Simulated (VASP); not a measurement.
Runs of VASP 6.6.1 on MgSiN. The structure is that of space group P4/mmm (No. 123), or close to it. The cells are those of the table. 

```csv
task,potentials or basis,cell,k mesh,cutoff (eV),second run,gap on the mesh (eV),pressure (GPa),relaxed volume (Å³/atom)
single point,"VASP PAW PBE potentials, release 64 (Mg, Si, N)","a = 2.730, b = 2.730, c = 6.014 Å, 3 atoms",16 × 16 × 8,520,-,none,0.0,-
relaxation of cell and atoms,"VASP PAW PBE potentials, release 64 (Mg, Si, N)","relaxed from a = 2.733, b = 2.733, c = 6.072 Å, 3 atoms",16 × 16 × 8,600,-,none,0.0,14.91
single point,"VASP PAW PBE potentials, release 64 (Mg, Si, N)","a = 2.733, b = 2.733, c = 6.072 Å, 3 atoms",6 × 6 × 6,520,-,none,(a),-
relaxation of cell and atoms,"VASP PAW PBE potentials, release 64 (Mg_sv, Si, N)","relaxed from a = 3.373, b = 3.373, c = 3.436 Å, 3 atoms",6 × 6 × 6,600,valence_matched,none,-0.1,(b)
relaxation of cell and atoms,"VASP PAW PBE potentials, release 64 (Mg, Si, N)","relaxed from a = 3.373, b = 3.373, c = 3.436 Å, 3 atoms",6 × 6 × 6,600,-,none,0.0,13.81
single point,"VASP PAW PBE potentials, release 64 (Mg, Si, N)","a = 3.373, b = 3.373, c = 3.436 Å, 3 atoms",6 × 6 × 6,520,-,none,77.5,-
```

Alike in all rows: level PBE; no spin polarisation; smearing gaussian 0.1 eV.

Fill in the values left out.

(a) 0.2; (b) 12.41.

Caveats: some runs use coarse meshes; the cutoff is under 1.25 times the usual one of these potentials, so pressure, stress and relaxed cells hold a basis-set (Pulay) error (some runs).

A gap of «none» marks levels without a gap at the run's occupations.

The runs don't all hold the same shells in valence.

A second look at the settings:

A setting needs another look in one of the VASP runs behind these results (MgSiN, PBE, 6×6×6 mesh, Mg_sv). ENCUT = 600 eV leaves little margin over the default cutoff (ENMAX) of the Mg_sv potential. An incomplete basis shows most in the stress, where it acts as a false pressure (Pulay stress), and so also in a relaxed cell. The usual choice for stresses is about 1.3 times the largest ENMAX.

The run was repeated with this line in the INCAR, and nothing else changed:

```
ENCUT = 650
```

|  | first run | second run |
| --- | --- | --- |
| relaxed volume per atom (Å³) | 12.41 | 12.67 |
| relaxed length of the third cell vector (Å) | 4.776 | 4.892 |

With the change the relaxed volume per atom grows by 0.26 Å³ (2.1 %). As far as this setting goes, the second run's values are the better ones. But the second run ends far from its input cell, whose plane waves it kept, so it should be relaxed again from there. The other settings and the input cell are as before, and weren't tested.

Both runs used VASP 6.6.1, the later one in a build with local bug fixes that don't change this comparison. The second took 295 s on one core of an Intel Xeon Platinum 8375C, on a shared host.

The runs were started with:

```sh
mpirun -np 1 vasp_std > vasp.out
```
